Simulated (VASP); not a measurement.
# MgO (P-6m2) in VASP: further runs

Aim: see how the results for MgO move with the level of theory and the settings. Levels: r2SCAN, LDA. Tasks: single point.

Everything below comes from runs of VASP 6.6.1. Logs are shortened: lines on timing, memory, paths and dates and some standing lists are left out, and cuts for length are marked.

**1. The cell of the first run**

It takes space group P-6m2 (No. 187, hexagonal). Conventional cell: a = 2.938 Å, b = 2.938 Å, c = 2.680 Å, α = 90.00°, β = 90.00°, γ = 120.00°. Mg (site symmetry -6m2) has 6 O at 2.16 Å and 8 Mg at 2.68 to 2.94 Å within 3.0 Å. Within 3.0 Å of O (site symmetry -6m2) lie 6 Mg at 2.16 Å and 8 O at 2.68 to 2.94 Å.

**2. Single point, r2SCAN**

The input, POSCAR:

```
MgO
1.0
    2.9380209000      0.0000000000      0.0000000000
   -1.4690104500      2.5444007400      0.0000000000
    0.0000000000      0.0000000000      2.6796800000
Mg O
1 1
Direct
    0.0000000000      0.0000000000      0.0000000000
    0.3333333333      0.6666666667      0.5000000000
```

The input, INCAR.step1:

```
SYSTEM = MgO
PREC = Accurate ; ENCUT = 750
ISMEAR = 0 ; SIGMA = 0.01
LREAL = .FALSE. ; LASPH = .TRUE.
NELM = 120 ; NBANDS = 15
GGA = PE ; ALGO = Normal
EDIFF = 1E-5 ; LWAVE = .TRUE.
LCHARG = .FALSE. ; GGA_COMPAT = .FALSE.
```

The input, INCAR.step2:

```
SYSTEM = MgO
PREC = Accurate ; ENCUT = 750
EDIFF = 1E-6 ; ISMEAR = 0
SIGMA = 0.01 ; LREAL = .FALSE.
LASPH = .TRUE. ; NELM = 120
ALGO = Normal ; ISIF = 2
LWAVE = .FALSE. ; LCHARG = .FALSE.
METAGGA = R2SCAN ; LMIXTAU = .TRUE.
NBANDS = 15 ; ISTART = 1
GGA_COMPAT = .FALSE.
```

The input, KPOINTS:

```
Automatic mesh
0
G
  12 12 8
  0 0 0
```

Potentials or basis: VASP PAW PBE potentials, release 64 (Mg_sv, O).

Started as:

```console
> cat potpaw_PBE.64/Mg_sv/POTCAR potpaw_PBE.64/O/POTCAR > POTCAR
> cp INCAR.step1 INCAR
> mpirun -np 1 vasp_std > vasp.out
> cp INCAR.step2 INCAR
> mpirun -np 1 vasp_std > vasp.out
```

OUTCAR:

```text
SYSTEM = MgO
   PREC = Accurate
   ENCUT = 750
   EDIFF = 1E-6
   ISMEAR = 0
   LREAL = .FALSE.
   LASPH = .TRUE.
   NELM = 120
   ISIF = 2
   METAGGA = R2SCAN
   ISTART = 1

 ion  position               nearest neighbor table
   1  0.000  0.000  0.000-
   2  0.333  0.667  0.500-

  LATTYP: Found a hexagonal cell.
 ALAT       =     2.9380209000
 C/A-ratio  =     0.9120697542

  Lattice vectors:

 A1 = (   2.9380209000,   0.0000000000,   0.0000000000)
 A2 = (  -1.4690104500,   2.5444007400,   0.0000000000)
 A3 = (   0.0000000000,   0.0000000000,   2.6796800000)

Analysis of symmetry for initial positions (statically):
=====================================================================
 Subroutine PRICEL returns:
 Original cell was already a primitive cell.

 Routine SETGRP: Setting up the symmetry group for a
 hexagonal supercell.

 Subroutine GETGRP returns: Found 12 space group operations
 (whereof 12 operations were pure point group operations)
 out of a pool of 24 trial point group operations.

The static configuration has the point symmetry D_3h.

Analysis of symmetry for dynamics (positions and initial velocities):
=====================================================================
 Subroutine PRICEL returns:
 Original cell was already a primitive cell.

 Routine SETGRP: Setting up the symmetry group for a
 hexagonal supercell.

 Subroutine GETGRP returns: Found 12 space group operations
 (whereof 12 operations were pure point group operations)
 out of a pool of 24 trial point group operations.

The dynamic configuration has the point symmetry D_3h.

 Subroutine INISYM returns: Found 12 space group operations
 (whereof 12 operations are pure point group operations),
 and found     1 'primitive' translations

----------------------------------------------------------------------------------------

                                     Primitive cell

  volume of cell :      20.0320

  direct lattice vectors                    reciprocal lattice vectors
     2.938020900  0.000000000  0.000000000     0.340365176  0.196509926  0.000000000
    -1.469010450  2.544400740  0.000000000     0.000000000  0.393019851  0.000000000
     0.000000000  0.000000000  2.679680000     0.000000000  0.000000000  0.373178887

  length of vectors
     2.938020900  2.938020903  2.679680000     0.393019852  0.393019851  0.373178887

  position of ions in fractional coordinates (direct lattice)
     0.000000000  0.000000000  0.000000000
     0.333333333  0.666666667  0.500000000

  ion indices of the primitive-cell ions
   primitive index   ion index
                 1           1
                 2           2

----------------------------------------------------------------------------------------

 KPOINTS: Automatic mesh

Automatic generation of k-mesh.
 Grid dimensions read from file:
 generate k-points for:   12   12    8

 Generating k-lattice:

  Cartesian coordinates                     Fractional coordinates (reciprocal lattice)
     0.028363765  0.016375827  0.000000000     0.083333333  0.000000000  0.000000000
     0.000000000  0.032751654  0.000000000     0.000000000  0.083333333  0.000000000
     0.000000000  0.000000000  0.046647361     0.000000000  0.000000000  0.125000000

  Length of vectors
     0.032751654  0.032751654  0.046647361

  Shift w.r.t. Gamma in fractional coordinates (k-lattice)
     0.000000000  0.000000000  0.000000000

 Subroutine IBZKPT returns following result:
 ===========================================

 Found     95 irreducible k-points:

 Following reciprocal coordinates:
            Coordinates               Weight
  0.000000  0.000000  0.000000      1.000000
  0.083333 -0.000000  0.000000      6.000000
  0.166667 -0.000000  0.000000      6.000000
  0.250000 -0.000000  0.000000      6.000000
  0.333333  0.000000  0.000000      6.000000
  0.416667  0.000000  0.000000      6.000000
[... 16 lines left out ...]
  0.250000 -0.000000  0.125000     12.000000
  0.333333  0.000000  0.125000     12.000000
 [... further k-points ...]
   k-points           NKPTS =     95   k-points in BZ     NKDIM =     95   number of bands    NBANDS=     15
   number of dos      NEDOS =    301   number of ions     NIONS =      2
   total plane-waves  NPLWV =  18816
   dimension x,y,z NGX =    28 NGY =   28 NGZ =   24
   dimension x,y,z NGXF=    56 NGYF=   56 NGZF=   48
   ions per type =               1   1
   NGX,Y,Z   is equivalent  to a cutoff of  15.84, 15.84, 14.89 a.u.
   NGXF,Y,Z  is equivalent  to a cutoff of  31.69, 31.69, 29.78 a.u.
 SYSTEM =  MgO
   PREC   = accura    normal or accurate (medium, high low for compatibility)
   ISTART =      1    job   : 0-new  1-cont  2-samecut
   ICHARG =      0    charge: 1-file 2-atom 10-const
   ISPIN  =      1    spin polarized calculation?
   LNONCOLLINEAR =      F non collinear calculations
   LSORBIT =      F    spin-orbit coupling
   LASPH  =      T    aspherical Exc in radial PAW
   ENCUT  =  750.0 eV  55.12 Ry    7.42 a.u.   6.56  6.56  5.98*2*pi/ulx,y,z
   NELM   =    120;   NELMIN=  2; NELMDL=  0     # of ELM steps
   EDIFF  = 0.1E-05   stopping-criterion for ELM
   LREAL  =      F    real-space projection
   EDIFFG = 0.1E-04   stopping-criterion for IOM
   NSW    =      0    number of steps for IOM
   IBRION =     -1    ionic relax: 0-MD 1-quasi-New 2-CG
   NFREE  =      0    steps in history (QN), initial steepest desc. (CG)
   ISIF   =      2    stress and relaxation
   ISYM   =      2    0-nonsym 1-usesym 2-fastsym
   POTIM  = 0.5000    time-step for ionic-motion
   TEBEG  =    0.0;   TEEND  =   0.0 temperature during run
   PSTRESS=    0.0 pullay stress
   NELECT =      16.0000    total number of electrons
   NUPDOWN=      -1.0000    fix difference up-down
   EMIN   =  10.00;   EMAX   =-10.00  energy-range for DOS
   EFERMI =   0.00;   METHOD = LEGACY
   ISMEAR =     0;   SIGMA  =   0.01  broadening in eV -4-tet -1-fermi 0-gaus
   EFERMI_NEDOS =   21; number of points for ismear=-14 and -15
   IALGO  =     38    algorithm
   IMIX   =      4    mixing-type and parameters
     AMIX     =   0.40;   BMIX     =  1.00
     AMIX_MAG =   1.60;   BMIX_MAG =  1.00
  volume/ion in A,a.u.               =      10.02        67.59
  Fermi-wavevector in a.u.,A,eV,Ry     =   1.518939  2.870379 31.391038  2.307176
  Thomas-Fermi vector in A             =   2.627992
   LORBIT       =      0    0 simple, 1 ext, 2 COOP (PROOUT), +10 PAW based schemes
   METAGGA = R2SCAN    functional components
   LHFCALC =     F    Hartree Fock is set to
   AEXX    =    0.0000 exact exchange contribution
   IVDW    =     0    specifies the selected vdW correction
   LEPSILON=     F    determine dielectric tensor
   LRPA    =     F    only Hartree local field effects (RPA)
 non-spin polarized calculation
 Gauss-broadening in eV      SIGMA  =   0.01
  energy-cutoff  :      750.00
  volume of cell :       20.03
 maximum number of plane-waves:       960
 NGX is ok and might be reduce to    28
   NGX = 13   NGY = 13   NGZ = 11

 number of electron      16.0000001 magnetization

 Free energy of the ion-electron system (eV)
  ---------------------------------------------------
  ext. energy  EPLUGINS =         0.00000000
  ---------------------------------------------------
  free energy    TOTEN  =       -15.41381945 eV

  energy without entropy =      -15.41381945  energy(sigma->0) =      -15.41381945

 E-fermi :   2.8762     XC(G=0): -11.6318

 val. band max:        2.6985325064   @ k =   0.3333   0.3333   0.0000
 cond. band min:       6.5066870724   @ k =   0.0000   0.0000   0.0000
 fundamental gap:      3.8081545660
 Fermi energy:         2.8761805682

 k-point     1 :       0.0000    0.0000    0.0000
  band No.  band energies     occupation
      1     -73.4092      2.00000
      2     -38.5162      2.00000
      3     -38.5162      2.00000
      4     -38.4540      2.00000
      5     -15.6847      2.00000
      6       2.0754      2.00000
      7       2.0754      2.00000
      8       2.2926      2.00000
      9       6.5067      0.00000
     10      15.6065      0.00000
     11      19.3380      0.00000
     12      19.3380      0.00000
     13      23.8503      0.00000
     14      25.0104      0.00000
     15      26.7641      0.00000

 k-point     2 :       0.0833   -0.0000    0.0000
  band No.  band energies     occupation
      1     -73.4088      2.00000
      2     -38.5205      2.00000
      3     -38.5171      2.00000
      4     -38.4534      2.00000
      5     -15.6239      2.00000
      6       1.6221      2.00000
      7       2.0222      2.00000
      8       2.3152      2.00000
      9       6.9439      0.00000
     10      15.6323      0.00000
     11      18.5907      0.00000
     12      19.5350      0.00000
     13      24.8156      0.00000
     14      24.8677      0.00000
     15      26.8039      0.00000

 k-point     3 :       0.1667   -0.0000    0.0000
  band No.  band energies     occupation
      1     -73.4076      2.00000
      2     -38.5331      2.00000
      3     -38.5199      2.00000
      4     -38.4519      2.00000
      5     -15.4532      2.00000
      6       0.6376      2.00000
      7       1.8809      2.00000
      8       2.3778      2.00000
      9       7.8817      0.00000
     10      15.4250      0.00000
     11      17.7347      0.00000
     12      20.0624      0.00000
     13      24.4646      0.00000
     14      25.2176      0.00000
     15      27.2372      0.00000
[... 343 lines left out ...]
 k-point    23 :       0.2500   -0.0000    0.1250
  band No.  band energies     occupation
      1     -73.4046      2.00000
      2     -38.5480      2.00000
      3     -38.5220      2.00000
      4     -38.4658      2.00000
      5     -15.0887      2.00000
      6      -0.3129      2.00000
      7       1.6752      2.00000
      8       1.7659      2.00000
      9       9.3554      0.00000
     10      14.8706      0.00000
     11      18.0002      0.00000
     12      20.7558      0.00000
     13      21.6017      0.00000
     14      26.4563      0.00000
     15      27.3540      0.00000

 k-point    24 :       0.3333    0.0000    0.1250
  band No.  band energies     occupation
      1     -73.4031      2.00000
      2     -38.5648      2.00000
      3     -38.5259      2.00000
      4     -38.4635      2.00000
      5     -14.8384      2.00000
      6      -1.1852      2.00000
      7       1.5887      2.00000
      8       1.8200      2.00000
      9       9.9846      0.00000
     10      14.3230      0.00000
     11      18.0108      0.00000
     12      20.9986      0.00000
     13      21.1806      0.00000
     14      27.2353      0.00000
     15      27.8958      0.00000

 [... further k-points ...]
[... 5 lines left out ...]
  --------------------------------------------------------------------------------------
  -------------------------------------------------------------------------------------
  Total       -0.6779492     -0.6779492     -0.7659112     -0.0000000      0.0000000     -0.0000000
  in kB      -54.2231097    -54.2231099    -61.2584039     -0.0000000      0.0000000     -0.0000000
  external PRESSURE =     -56.5682078 kB  Pullay stress =       0.0000000 kB

 VOLUME and BASIS-vectors are now :
 -----------------------------------------------------------------------------
  energy-cutoff  :      750.00
  volume of cell :       20.03
      direct lattice vectors                 reciprocal lattice vectors
     2.938020900  0.000000000  0.000000000     0.340365176  0.196509926  0.000000000
    -1.469010450  2.544400740  0.000000000     0.000000000  0.393019851  0.000000000
     0.000000000  0.000000000  2.679680000     0.000000000  0.000000000  0.373178887

 POSITION                                       TOTAL-FORCE (eV/Angst)
 -----------------------------------------------------------------------------------
      0.00000      0.00000      0.00000         0.000000      0.000000      0.000000
     -0.00000      1.69627      1.33984        -0.000000     -0.000000      0.000000
 -----------------------------------------------------------------------------------
    total drift:                               -0.000000     -0.000000     -0.000000

  FREE ENERGIE OF THE ION-ELECTRON SYSTEM (eV)
  ---------------------------------------------------
  free  energy   TOTEN  =       -15.4138194453 eV

  energy  without entropy=      -15.4138194453  energy(sigma->0) =      -15.41381945
```

Wall time 2.3 min (1 thread of Intel Xeon 6975P-C (Granite Rapids), shared host); peak memory 0.18 GiB.

Results:

| Item | Value |
| --- | --- |
| Free energy | -15.4138 eV |
| Pressure | -5.7 GPa |
| Band gap on the k mesh | 3.81 eV (least direct gap 4.21 eV) |

Caveat: the cell stands under tension; the PAW data sets were made with another functional, which shifts forces and pressure a little. A k mesh can miss the band edges.

**3. Single point, LDA**

The input, INCAR:

```
PREC = Accurate
ENCUT = 750
EDIFF = 1E-6
ISMEAR = 0
SIGMA = 0.01
LREAL = F
LASPH = T
NELM = 120
ALGO = Normal
ISIF = 2
LWAVE = F
LCHARG = T
LELF = T
LVHAR = T
NBANDS = 15
GGA_COMPAT = F
```

The input, KPOINTS:

```
regular mesh
0
Gamma
  12 12 8
```

POSCAR is that of step 2.

Potentials or basis: VASP PAW LDA potentials, release 64 (Mg_sv, O).

Started as:

```console
> cat potpaw_LDA.64/Mg_sv/POTCAR potpaw_LDA.64/O/POTCAR > POTCAR
> mpirun -np 1 vasp_std > vasp.out
```

OUTCAR:

```text
PREC = Accurate
   ENCUT = 750
   EDIFF = 1E-6
   ISMEAR = 0
   LREAL = F
   LASPH = T
   NELM = 120
   ISIF = 2

 ion  position               nearest neighbor table
   1  0.000  0.000  0.000-
   2  0.333  0.667  0.500-

  LATTYP: Found a hexagonal cell.
 ALAT       =     2.9380209000
 C/A-ratio  =     0.9120697542

  Lattice vectors:

 A1 = (   2.9380209000,   0.0000000000,   0.0000000000)
 A2 = (  -1.4690104500,   2.5444007400,   0.0000000000)
 A3 = (   0.0000000000,   0.0000000000,   2.6796800000)

Analysis of symmetry for initial positions (statically):
=====================================================================
 Subroutine PRICEL returns:
 Original cell was already a primitive cell.

 Routine SETGRP: Setting up the symmetry group for a
 hexagonal supercell.

 Subroutine GETGRP returns: Found 12 space group operations
 (whereof 12 operations were pure point group operations)
 out of a pool of 24 trial point group operations.

The static configuration has the point symmetry D_3h.

Analysis of symmetry for dynamics (positions and initial velocities):
[... 166 lines left out ...]

 k-point     1 :       0.0000    0.0000    0.0000
  band No.  band energies     occupation
      1     -69.6664      2.00000
      2     -37.1441      2.00000
      3     -37.1441      2.00000
      4     -37.0874      2.00000
      5     -14.4380      2.00000
      6       2.1049      2.00000
      7       2.1049      2.00000
      8       2.3057      2.00000
      9       5.6720      0.00000
     10      14.3431      0.00000
     11      18.0163      0.00000
     12      18.0163      0.00000
     13      22.3761      0.00000
     14      23.2963      0.00000
[... 401 lines left out ...]
      2     -37.1969      2.00000
      3     -37.1547      2.00000
      4     -37.0981      2.00000
      5     -13.5294      2.00000
      6      -1.2281      2.00000
      7       1.6218      2.00000
      8       1.8225      2.00000
      9       9.0687      0.00000
     10      13.0594      0.00000
     11      16.6563      0.00000
     12      19.6230      0.00000
     13      19.6441      0.00000
     14      25.6293      0.00000
     15      26.1037      0.00000

 [... further k-points ...]
[... 5 lines left out ...]
  --------------------------------------------------------------------------------------
  -------------------------------------------------------------------------------------
  Total       -1.1468431     -1.1468431     -1.2876639      0.0000000     -0.0000000     -0.0000000
  in kB      -91.7257464    -91.7257466   -102.9887430      0.0000000     -0.0000000     -0.0000000
  external PRESSURE =     -95.4800787 kB  Pullay stress =       0.0000000 kB

 VOLUME and BASIS-vectors are now :
 -----------------------------------------------------------------------------
  energy-cutoff  :      750.00
  volume of cell :       20.03
      direct lattice vectors                 reciprocal lattice vectors
     2.938020900  0.000000000  0.000000000     0.340365176  0.196509926  0.000000000
    -1.469010450  2.544400740  0.000000000     0.000000000  0.393019851  0.000000000
     0.000000000  0.000000000  2.679680000     0.000000000  0.000000000  0.373178887

 POSITION                                       TOTAL-FORCE (eV/Angst)
 -----------------------------------------------------------------------------------
      0.00000      0.00000      0.00000         0.000000      0.000000      0.000000
     -0.00000      1.69627      1.33984        -0.000000     -0.000000      0.000000
 -----------------------------------------------------------------------------------
    total drift:                               -0.000000     -0.000000     -0.000000

  FREE ENERGIE OF THE ION-ELECTRON SYSTEM (eV)
  ---------------------------------------------------
  free  energy   TOTEN  =       -12.5005886469 eV

  energy  without entropy=      -12.5005886469  energy(sigma->0) =      -12.50058865
```

Run time: 32 s. Hardware: 1 thread of AMD EPYC 7R43 (Zen 3), shared host; peak memory 0.13 GiB.

Results:

| Property | Result |
| --- | --- |
| Free energy | -12.5006 eV |
| Pressure | -9.5 GPa |
| Band gap on the k mesh | 2.96 eV (least direct gap 3.37 eV) |

Stress tensor (GPa, compression positive):
```
 -9.17   0.00   0.00
  0.00  -9.17   0.00
  0.00   0.00 -10.30
```

Caveat: the cell stands under tension.

**4. Single point, LDA**

INCAR: that of step 3 with these lines changed.

```diff
@@ -1,3 +1,3 @@
 PREC = Accurate
-ENCUT = 750
+ENCUT = 600
 EDIFF = 1E-6
```

KPOINTS is that of step 3.

POSCAR is that of step 3.

Started as:

```console
> cat potpaw_LDA.64/Mg_sv/POTCAR potpaw_LDA.64/O/POTCAR > POTCAR
> mpirun -np 1 vasp_std > vasp.out
```

Wall time 12 s (1 thread of Intel Xeon Platinum 8375C at 2.90GHz (Ice Lake), shared host); peak memory 0.14 GiB.

Results (log left out):

```yaml
Free_energy: -12.5126 eV
Pressure: -9.3 GPa
Band_gap_on_the_k_mesh: 2.97 eV (least direct gap 3.38 eV)
```

Stress tensor (GPa, compression positive):
```
 -8.91   0.00   0.00
  0.00  -8.91   0.00
  0.00   0.00 -10.02
```

Levels at points of the mesh, in eV from the valence-band top:
```tsv
k point	band 4	band 5	band 6	band 7	band 8	band 9	band 10	band 11	band 12	band 13
(0.00, 0.00, 0.00)	-39.80	-17.15	-0.60	-0.60	-0.40	2.97	11.63	15.30	15.30	19.67
(0.50, 0.00, 0.00)	-39.79	-16.05	-4.94	-1.32	-0.05	6.45	10.39	12.88	17.50	18.61
(0.00, 0.00, 0.50)	-39.84	-16.00	-5.41	-0.09	-0.09	8.15	8.89	17.30	17.30	18.25
(0.50, 0.00, 0.50)	-39.86	-15.28	-3.74	-3.38	-0.83	5.64	11.21	13.77	14.63	14.94
```

Caveat: the cutoff is under 1.25 times the usual one of these potentials, so pressure, stress and relaxed cells hold a basis-set (Pulay) error; the cell stands under tension. A k mesh can miss the band edges.

**5. Overview**

```tsv
level	potentials or basis	cutoff (eV)	mended	gap on the mesh (eV)	pressure (GPa)
r2SCAN	VASP PAW PBE potentials, release 64 (Mg_sv, O)	750	yes	3.81	-5.7
LDA	VASP PAW LDA potentials, release 64 (Mg_sv, O)	750	yes	2.96	-9.5
LDA	VASP PAW LDA potentials, release 64 (Mg_sv, O)	600	-	2.97	-9.3
```

Alike in all rows: task single point; no spin polarisation; cell as given; k mesh 12 × 12 × 8; smearing gaussian 0.01 eV.

Caveats: the cell stands under tension; the PAW data sets were made with another functional, which shifts forces and pressure a little (at least some runs); the cutoff is under 1.25 times the usual one of these potentials, so pressure, stress and relaxed cells hold a basis-set (Pulay) error (at least some runs).

Absolute energies hang on the potentials; compare differences alone.

A second look at the settings:

There is a fault in the input of one of the VASP runs behind these results (MgO, LDA, 12×12×8 mesh, Mg_sv). ENCUT = 600 eV leaves little margin over the default cutoff (ENMAX) of the Mg_sv potential. An incomplete basis shows most in the stress, where it acts as a false pressure (Pulay stress), and so also in a relaxed cell. The usual choice for stresses is about 1.3 times the largest ENMAX.

The run was repeated with this line in the INCAR, all else as before:

```
ENCUT = 650
```

|  | first run | second run |
| --- | --- | --- |
| pressure (GPa) | -9.28 | -9.60 |
| gap on the k mesh (eV) | 2.97 | 2.97 |

With the change the pressure falls by 0.32 GPa. As far as this setting goes, the second run's values are the better ones. The other settings and the input cell are as before, and weren't tested.

Both runs used VASP 6.6.1, the later one in a build with local bug fixes that don't change this comparison. The second took 9.5 s on one core of an Intel Xeon 6975P-C, on a shared host.
